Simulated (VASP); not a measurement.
# AlCo: which input changes matter

Which changes to a sound input spoil a run on AlCo, which are harmless, and which give a warning? All runs use PBE. The start is a computed cell from the Materials Project.

Calculated with VASP 6.6.1; PBE, spin-polarised from a ferromagnetic start (one magnetic atom a cell); plane waves and PAW (Al, Co).

### Step 1. Starting point

Symmetry: Pm-3m, No. 221, cubic system. The conventional cell has a = 2.819 Å, b = 2.819 Å, c = 2.819 Å, α = 90.00°, β = 90.00°, γ = 90.00°. Al has 8 Co at 2.44 Å nearest. Nearest to Co lie 8 Al at 2.44 Å. Farther neighbours are not listed.

Coordinates:

```cif
data_structure
_symmetry_space_group_name_H-M 'P 1'
_symmetry_Int_Tables_number 1
_cell_length_a 2.8194
_cell_length_b 2.8194
_cell_length_c 2.8194
_cell_angle_alpha 90.000
_cell_angle_beta 90.000
_cell_angle_gamma 90.000
_cell_volume 22.41
loop_
_atom_site_label
_atom_site_type_symbol
_atom_site_fract_x
_atom_site_fract_y
_atom_site_fract_z
_atom_site_occupancy
Al1 Al 0.00000 0.00000 0.00000 1
Co2 Co 0.50000 0.50000 0.50000 1
```

### Step 2. Reference run

A single point writes out the density, ELF and the potential. PBE, the usual starting point, adds the gradient of the density.

INCAR

```
SYSTEM = AlCo
PREC = Accurate
ENCUT = 400
EDIFF = 1E-06
NELM = 100
ISMEAR = -1
SIGMA = 0.05
LREAL = .FALSE.
ALGO = Normal
GGA = PE
NBANDS = 15
ISPIN = 2
MAGMOM = 0 2
LASPH = .TRUE.
LMAXMIX = 4
LORBIT = 11
LWAVE = .FALSE.
LCHARG = .TRUE.
ISIF = 2
LELF = .TRUE.
LVHAR = .TRUE.
```

POSCAR

```
AlCo
1.0
    2.8194032100      0.0000000000      0.0000000000
    0.0000000000      2.8194032100      0.0000000000
    0.0000000000      0.0000000000      2.8194032100
Al Co
1 1
Direct
    0.0000000000      0.0000000000      0.0000000000
    0.5000000000      0.5000000000      0.5000000000
```

KPOINTS

```
Automatic mesh
0
Gamma
9 9 9
0 0 0
```

PAW data sets: Al and Co (PBE family, release 64).

Command:

```console
mpirun -np 2 vasp_std
```

Log:

```text
[banner, memory and clock lines left out]
running    2 mpi-ranks, on    1 nodes
 distrk:  each k-point on    2 cores,    1 groups
 distr:  one band on    1 cores,    2 groups

 POSCAR found type information on POSCAR AlCo
 POSCAR found :  2 types and       2 ions
 LDA part: xc-table for (Slater+PW92), standard interpolation
|                                                                             |
|           W    W    AA    RRRRR   N    N  II  N    N   GGGG   !!!           |
|           W    W   A  A   R    R  NN   N  II  NN   N  G    G  !!!           |
|           W    W  A    A  R    R  N N  N  II  N N  N  G       !!!           |
|           W WW W  AAAAAA  RRRRR   N  N N  II  N  N N  G  GGG   !            |
|           WW  WW  A    A  R   R   N   NN  II  N   NN  G    G                |
|           W    W  A    A  R    R  N    N  II  N    N   GGGG   !!!           |
|                                                                             |
|     The number of bands has been changed from the values supplied in [...]  |
|     The orbitals not found in the WAVECAR file will be initialized with     |
|     random numbers, which is usually adequate. For correlated               |
|     calculations, however, you should redo the groundstate calculation.     |
|     I found NBANDS = 15. Now, NBANDS = 16.                                  |
|                                                                             |

 POSCAR, INCAR and KPOINTS ok, starting setup
 FFT: planning ... GRIDC
 FFT: planning ... GRID_SOFT
 FFT: planning ... GRID
 WAVECAR not read
 entering main loop
       N       E                     dE             d eps       ncg     rms          rms(c)
DAV:   1     0.289871350463E+02    0.28987E+02   -0.42619E+03  2304   0.650E+02
DAV:   2    -0.119110121258E+02   -0.40898E+02   -0.36424E+02  2648   0.135E+02
DAV:   3    -0.131995401525E+02   -0.12885E+01   -0.12760E+01  2760   0.261E+01
DAV:   4    -0.132182440248E+02   -0.18704E-01   -0.18695E-01  2904   0.289E+00
DAV:   5    -0.132188459287E+02   -0.60190E-03   -0.60190E-03  2800   0.543E-01    0.137E+01
DAV:   6    -0.157085283800E+02   -0.24897E+01   -0.44775E+01  2672   0.760E+01    0.162E+01
DAV:   7    -0.119962803823E+02    0.37122E+01   -0.24239E+01  2712   0.487E+01    0.253E+00
DAV:   8    -0.119898921992E+02    0.63882E-02   -0.17743E-01  2752   0.276E+00    0.129E+00
DAV:   9    -0.119804683841E+02    0.94238E-02   -0.40241E-02  3024   0.151E+00    0.792E-01
DAV:  10    -0.119798069419E+02    0.66144E-03   -0.18504E-03  3040   0.301E-01    0.188E-01
DAV:  11    -0.119798332364E+02   -0.26294E-04   -0.12410E-04  2880   0.845E-02    0.110E-01
DAV:  12    -0.119798348942E+02   -0.16578E-05   -0.12565E-04  2888   0.881E-02    0.365E-02
DAV:  13    -0.119798366916E+02   -0.17975E-05   -0.75742E-06  2656   0.233E-02    0.986E-03
DAV:  14    -0.119798372343E+02   -0.54263E-06   -0.75378E-07  1552   0.677E-03
   1 F= -.11979837E+02 E0= -.11977673E+02  d E =-.432872E-02  mag=     0.0002
```

It took 9.6 s on 2 MPI ranks of Intel Xeon Platinum 8375C at 2.90GHz (Ice Lake), shared host; peak memory 0.22 GiB.

Lines that name or quote the potential files are left out of all logs, and their timing lines are given in words.

Parts of OUTCAR (step 2):

```text
ion  position               nearest neighbor table
   1  0.000  0.000  0.000-   2 2.44   2 2.44   2 2.44   2 2.44   2 2.44   2 2.44   2 2.44   2 2.44

  LATTYP: Found a simple cubic cell.
 ALAT       =     2.8194032100

 Subroutine GETGRP returns: Found 48 space group operations
 (whereof 48 operations were pure point group operations)

The static configuration has the point symmetry O_h .

 Found     35 irreducible k-points:

   k-points           NKPTS =     35   k-points in BZ     NKDIM =     35   number of bands    NBANDS=     16

   dimension x,y,z NGX =    18 NGY =   18 NGZ =   18
   dimension x,y,z NGXF=    36 NGYF=   36 NGZF=   36

   ENCUT  =  400.0 eV  29.40 Ry    5.42 a.u.   4.60  4.60  4.60*2*pi/ulx,y,z

   NELECT =      12.0000    total number of electrons

 k-points in reciprocal lattice and weights: Automatic mesh
   0.00000000  0.00000000  0.00000000       0.001
   0.11111111  0.00000000  0.00000000       0.008
   0.22222222  0.00000000  0.00000000       0.008
   0.33333333  0.00000000  0.00000000       0.008
   0.44444444  0.00000000  0.00000000       0.008
   0.11111111  0.11111111  0.00000000       0.016
   0.22222222  0.11111111  0.00000000       0.033
   0.33333333  0.11111111  0.00000000       0.033
   0.44444444  0.11111111  0.00000000       0.033
[...]
0.44444444  0.44444444  0.33333333       0.033
   0.44444444  0.44444444  0.44444444       0.011

 average (electrostatic) potential at core
       1 -68.7331       2 -77.3901

 E-fermi :  11.0142

 spin component 1
 k-point     1 :       0.0000    0.0000    0.0000
  band No.  band energies     occupation
    ...
      2       7.9105      1.00000
      3       7.9105      1.00000
      4      10.1383      1.00000
      5      10.1383      1.00000
      6      10.1383      1.00000
      7      17.1469      0.00000
      8      17.1469      0.00000
      9      17.1469      0.00000
     10      19.8865      0.00000
     11      19.8865      0.00000
    ...

 k-point     2 :       0.1111    0.0000    0.0000
  band No.  band energies     occupation
    ...
      2       7.8817      1.00000
      3       7.9775      1.00000
      4      10.0122      1.00000
      5      10.0122      1.00000
      6      10.1524      1.00000
      7      15.3387      0.00000
      8      17.4771      0.00000
      9      17.4771      0.00000
     10      19.8487      0.00000
     11      21.5273      0.00000
    ...

 k-point     3 :       0.2222    0.0000    0.0000
  band No.  band energies     occupation
    ...
      2       7.6218      1.00000
      3       8.1532      1.00000
      4       9.7202      1.00000
      5       9.7202      1.00000
      6      10.1869      1.00000
      7      13.0608      0.00000
      8      18.3840      0.00000
      9      18.3840      0.00000
     10      19.7388      0.00000
     11      23.3420      0.00000
    ...

 k-point     4 :       0.3333    0.0000    0.0000
  band No.  band energies     occupation
    ...
      2       6.6771      1.00000
      3       8.3648      1.00000
      4       9.4262      1.00000
      5       9.4262      1.00000
      6      10.2264      1.00000
      7      11.6855      0.00000
      8      19.5898      0.00000
      9      19.7122      0.00000
     10      19.7122      0.00000
     11      24.7131      0.00000
    ...

 k-point     5 :       0.4444    0.0000    0.0000
  band No.  band energies     occupation
    ...
      2       5.0546      1.00000
      3       8.5105      1.00000
      4       9.2510      1.00000
      5       9.2510      1.00000
      6      10.2524      1.00000
      7      11.2520      0.00853
      8      19.4759      0.00000
      9      21.2908      0.00000
     10      21.2908      0.00000
     11      23.6016      0.00000
    ...

 k-point     6 :       0.1111    0.1111    0.0000
  band No.  band energies     occupation
    ...
      2       7.9238      1.00000
      3       7.9880      1.00000
      4       9.8675      1.00000
      5       9.9993      1.00000
      6      10.0572      1.00000
      7      15.2898      0.00000
      8      15.9677      0.00000
      9      17.8016      0.00000
     10      20.6699      0.00000
     11      22.5024      0.00000
    ...

  Total        0.8805675      0.8805675      0.8805675      0.0000000     -0.0000000      0.0000000
  in kB       62.9508627     62.9508627     62.9508627      0.0000000     -0.0000000      0.0000000
  external PRESSURE =      62.9508627 kB  Pullay stress =       0.0000000 kB

  energy-cutoff  :      400.00
  volume of cell :       22.41
      direct lattice vectors                 reciprocal lattice vectors
     2.819403210  0.000000000  0.000000000     0.354684990  0.000000000  0.000000000
     0.000000000  2.819403210  0.000000000     0.000000000  0.354684990  0.000000000
     0.000000000  0.000000000  2.819403210     0.000000000  0.000000000  0.354684990

 POSITION                                       TOTAL-FORCE (eV/Angst)
 -----------------------------------------------------------------------------------
      0.00000      0.00000      0.00000         0.000000      0.000000      0.000000
      1.40970      1.40970      1.40970         0.000000      0.000000      0.000000
 -----------------------------------------------------------------------------------
    total drift:                                0.000000     -0.000000      0.000000

  FREE ENERGIE OF THE ION-ELECTRON SYSTEM (eV)
  ---------------------------------------------------
  free  energy   TOTEN  =       -11.9798372343 eV

  energy  without entropy=      -11.9755085174  energy(sigma->0) =      -11.97767288

 total charge
# of ion       s       p       d       tot
------------------------------------------
    1        0.399   0.444   0.000   0.842
    2        0.447   0.534   7.529   8.510
--------------------------------------------------
tot          0.845   0.978   7.529   9.352

 magnetization (x)
# of ion       s       p       d       tot
------------------------------------------
    1       -0.000  -0.000   0.000  -0.000
    2       -0.000  -0.000   0.001   0.001
--------------------------------------------------
tot         -0.000  -0.000   0.001   0.001

[... 6 further parts left out ...]
```

The moments of this start collapse, so this run ends in a non-magnetic state; other starts or orders were not tried. With spin, VASP writes an ELF for each channel. The k-mesh is coarse for a metal. At this level the cell is under a pressure of 6.3 GPa, so at these settings it is away from equilibrium.

Numbers from this step:

```yaml
scf_cycles: 14
electrons: 12
bands: 16
irreducible_k_points: 35
symmetry_operations: 48
free_energy_toten: -11.98 eV
energy_at_zero_smearing: -11.98 eV
fermi_energy: 11.01 eV
pressure: 6.295 GPa
metallic_judged_on_the_points_sampled: yes
```

Spin moment in the PAW sphere by atom:

| atom | spin moment in the PAW sphere (μB) |
| --- | --- |
| Al1 | 0.0000 |
| Co2 | 0.0010 |

ELF of up spins in the ac plane at fractional y = 0.000, with atoms of Al within 0.2 Å of it. It is the smooth field of the valence electrons, not physical close to the nuclei.

Ten even steps from '_' (0.00) to '@' (0.52):
```
______--**%%@@@@@@@@%%**--____
____::++##@@@@@@@@@@@@##++::__
::--++##@@@@@@@@@@@@@@@@##++--
++**##@@@@@@@@@@@@@@@@@@@@##**
%%%%@@@@@@@@@@%%%%@@@@@@@@@@%%
@@@@@@@@@@@@%%%%%%%%@@@@@@@@@@
@@@@@@@@@@%%%%%%%%%%%%@@@@@@@@
@@@@@@@@@@%%%%%%%%%%%%@@@@@@@@
@@@@@@@@@@@@%%%%%%%%@@@@@@@@@@
%%%%@@@@@@@@@@%%%%@@@@@@@@@@%%
++**##@@@@@@@@@@@@@@@@@@@@##**
::--++##@@@@@@@@@@@@@@@@##++--
____::++##@@@@@@@@@@@@##++::__
______--**%%@@@@@@@@%%**--____
______::++%%@@@@@@@@%%++::____
```
Columns run along a (2.8 Å), rows up along c (2.8 Å). Atoms in or near the plane, at fractional coordinates: Al at (0.00, 0.00).

Valence density in the ac plane at fractional y = 0.000, with atoms of Al within 0.2 Å of it. It is the smooth field of the valence electrons, not physical close to the nuclei.

Ten even steps from '_' (0.00 e/Å³) to '@' (0.27 e/Å³):
```
__..--++##%%%%%%%%%%%%##++--..
::--==**%%@@@@@@@@@@@@%%**==--
++++**%%@@@@@@@@@@@@@@@@%%**++
####%%@@@@@@@@@@@@@@@@@@@@%%##
%%%%@@@@@@@@@@@@@@@@@@@@@@@@%%
%%%%@@@@@@@@@@@@@@@@@@@@@@@@%%
%%%%@@@@@@@@@@@@@@@@@@@@@@@@%%
%%%%@@@@@@@@@@@@@@@@@@@@@@@@%%
%%%%@@@@@@@@@@@@@@@@@@@@@@@@%%
%%%%@@@@@@@@@@@@@@@@@@@@@@@@%%
####%%@@@@@@@@@@@@@@@@@@@@%%##
++++**%%@@@@@@@@@@@@@@@@%%**++
::--==**%%@@@@@@@@@@@@%%**==--
__..--++##%%%%%%%%%%%%##++--..
____::++##%%%%%%%%%%%%##++::__
```
Columns run along a (2.8 Å), rows up along c (2.8 Å). Atoms in or near the plane, at fractional coordinates: Al at (0.00, 0.00).

Electrostatic potential energy in the ac plane at fractional y = 0.000, with atoms of Al within 0.2 Å of it. With pseudopotentials it is smooth inside the atoms' cores, unlike the true potential.

Ten even steps from '0' (-92 eV) to '9' (1 eV):
```
002579999997520
124689999998642
456899999999865
778999999999987
999999999999999
999999999999999
999999999999999
999999999999999
999999999999999
999999999999999
778999999999987
456899999999865
124689999998642
002579999997520
001479999997410
```
Columns run along a (2.8 Å; values clipped at the 3rd and 97th percentile), rows up along c (2.8 Å). Atoms in or near the plane, at fractional coordinates: Al at (0.00, 0.00).

The pressure is 6.30 GPa and the largest force 0.000 eV/Å, so the cell is not at a minimum at these settings.

### Step 3. Total energy, forces and stress (PBE) with a changed input

A single point gives energy, forces and stress at these settings. Some settings are moved from the usual, to see what they do.

INCAR: that of step 2 with these lines changed.

```diff
@@ -8,3 +8,3 @@
 LREAL = .FALSE.
-ALGO = Normal
+ALGO = Fast
 GGA = PE
@@ -17,5 +17,5 @@
 LWAVE = .FALSE.
-LCHARG = .TRUE.
+LCHARG = .FALSE.
+KPAR = 2
 ISIF = 2
-LELF = .TRUE.
-LVHAR = .TRUE.
+NELMDL = -8
```

POSCAR is that of step 2.

KPOINTS is that of step 2.

Command:

```console
mpirun -np 2 vasp_std
```

Log:

```text
[banner, memory and clock lines left out]
running    2 mpi-ranks, on    1 nodes
 distrk:  each k-point on    1 cores,    2 groups
 distr:  one band on    1 cores,    1 groups

 POSCAR found type information on POSCAR AlCo
 POSCAR found :  2 types and       2 ions
 LDA part: xc-table for (Slater+PW92), standard interpolation
 POSCAR, INCAR and KPOINTS ok, starting setup
 FFT: planning ... GRIDC
 FFT: planning ... GRID_SOFT
 FFT: planning ... GRID
 WAVECAR not read
 entering main loop
       N       E                     dE             d eps       ncg     rms          rms(c)
DAV:   1     0.288260258629E+02    0.28826E+02   -0.42946E+03  2204   0.688E+02
DAV:   2    -0.119620267615E+02   -0.40788E+02   -0.36433E+02  2373   0.141E+02
DAV:   3    -0.131999768581E+02   -0.12380E+01   -0.12241E+01  2681   0.272E+01
DAV:   4    -0.132182311242E+02   -0.18254E-01   -0.18248E-01  2572   0.304E+00
DAV:   5    -0.132188446322E+02   -0.61351E-03   -0.61350E-03  2733   0.583E-01
DAV:   6    -0.132188738041E+02   -0.29172E-04   -0.29170E-04  2951   0.111E-01
DAV:   7    -0.132188744206E+02   -0.61652E-06   -0.61841E-06  2429   0.134E-02
DAV:   8    -0.132188744486E+02   -0.27975E-07   -0.28138E-07  2016   0.271E-03    0.137E+01
RMM:   9    -0.156931932848E+02   -0.24743E+01   -0.10985E+01  2551   0.373E+01    0.169E+01
RMM:  10    -0.119897585570E+02    0.37034E+01   -0.31094E+00  2363   0.191E+01    0.319E+00
RMM:  11    -0.119880363586E+02    0.17222E-02   -0.29527E-02  2382   0.110E+00    0.121E+00
RMM:  12    -0.119847711062E+02    0.32653E-02   -0.14772E-02  2468   0.956E-01    0.931E-01
RMM:  13    -0.119808397613E+02    0.39313E-02   -0.37649E-03  2668   0.614E-01    0.294E-01
RMM:  14    -0.119798515626E+02    0.98820E-03   -0.12047E-03  2785   0.297E-01    0.139E-01
RMM:  15    -0.119798289800E+02    0.22583E-04   -0.34810E-04  2949   0.130E-01    0.747E-02
WARNING in EDDRMM: call to ZHEGV failed, returncode =   8  4     14
RMM:  16    -0.119798327013E+02   -0.37213E-05   -0.81041E-05  2872   0.678E-02    0.243E-02
RMM:  17    -0.119798377910E+02   -0.50897E-05   -0.19388E-05  2885   0.270E-02    0.147E-02
RMM:  18    -0.119798376176E+02    0.17345E-06   -0.31579E-06  2205   0.116E-02
   1 F= -.11979838E+02 E0= -.11977672E+02  d E =-.433025E-02  mag=    -0.0001
```

It took 14 s on 2 MPI ranks; peak memory 0.24 GiB; 26 s of CPU time.

From OUTCAR (step 3):

```text
The static configuration has the point symmetry O_h .

 Found     35 irreducible k-points:

   k-points           NKPTS =     35   k-points in BZ     NKDIM =     35   number of bands    NBANDS=     15

   NELECT =      12.0000    total number of electrons

 E-fermi :  11.0153

 spin component 1
 k-point     1 :       0.0000    0.0000    0.0000
  band No.  band energies     occupation
    ...
      2       7.9118      1.00000
      3       7.9118      1.00000
      4      10.1397      1.00000
      5      10.1397      1.00000
      6      10.1397      1.00000
      7      17.1467      0.00000
      8      17.1467      0.00000
      9      17.1467      0.00000
     10      19.8867      0.00000
     11      19.8867      0.00000
    ...

 k-point     2 :       0.1111    0.0000    0.0000
  band No.  band energies     occupation
    ...
      2       7.8830      1.00000
      3       7.9789      1.00000
      4      10.0135      1.00000
      5      10.0135      1.00000
      6      10.1537      1.00000
      7      15.3388      0.00000
      8      17.4769      0.00000
      9      17.4769      0.00000
     10      19.8489      0.00000
     11      21.5273      0.00000
    ...

 k-point     3 :       0.2222    0.0000    0.0000
  band No.  band energies     occupation
    ...
      2       7.6228      1.00000
      3       8.1546      1.00000
      4       9.7215      1.00000
      5       9.7215      1.00000
      6      10.1882      1.00000
      7      13.0614      0.00000
      8      18.3838      0.00000
      9      18.3838      0.00000
     10      19.7388      0.00000
     11      23.3419      0.00000
    ...

 k-point     4 :       0.3333    0.0000    0.0000
  band No.  band energies     occupation
    ...
      2       6.6774      1.00000
      3       8.3664      1.00000
      4       9.4274      1.00000
      5       9.4274      1.00000
      6      10.2278      1.00000
      7      11.6869      0.00000
      8      19.5896      0.00000
      9      19.7121      0.00000
     10      19.7121      0.00000
     11      24.7130      0.00000
    ...

  Total        0.8293401      0.8293401      0.8293401      0.0000000     -0.0000000      0.0000000
  in kB       59.2886684     59.2886684     59.2886684      0.0000000     -0.0000000      0.0000000
  external PRESSURE =      59.2886684 kB  Pullay stress =       0.0000000 kB

  FREE ENERGIE OF THE ION-ELECTRON SYSTEM (eV)
  ---------------------------------------------------
  free  energy   TOTEN  =       -11.9798376176 eV

  energy  without entropy=      -11.9755073699  energy(sigma->0) =      -11.97767249

 magnetization (x)
# of ion       s       p       d       tot
------------------------------------------
    1       -0.000  -0.000   0.000  -0.000
    2        0.000  -0.000   0.000   0.000
--------------------------------------------------
tot         -0.000  -0.000   0.000   0.000

[... 9 parts as in an earlier step ...]

[... 9 further parts left out ...]
```

NELMDL and ALGO act on the way to self-consistency or on speed; a fully converged result doesn't depend on them, though slow mixing can meet EDIFF with the stress still off. At this level the cell is under a pressure of 5.9 GPa, so at these settings it is away from equilibrium.

This step gave:

| Property | Result |
| --- | --- |
| SCF cycles | 18 |
| bands | 15 |
| Fermi energy | 11.02 eV |
| pressure | 5.929 GPa |

Against the reference run the energy at zero smearing moves by +0.00 meV an atom and the pressure by -0.37 GPa.

[end of part 1 of 3]

[Lines on the potential files, build, host, timing and source positions are cut from VASP's logs without a mark.]

[Logs are printed without paths, hosts, clocks, repeated set-up lines and the standing remarks that a program may print on its own settings, such as how far it seeks lower states.]

[Hosts, paths, dates, database ids (printed as entryN), source tags and the programs' standing remarks are cut or masked in the printed files.]

[In band tables of VASP the shares of atoms and orbitals are scaled to a sum of 1 inside the atoms' spheres.]
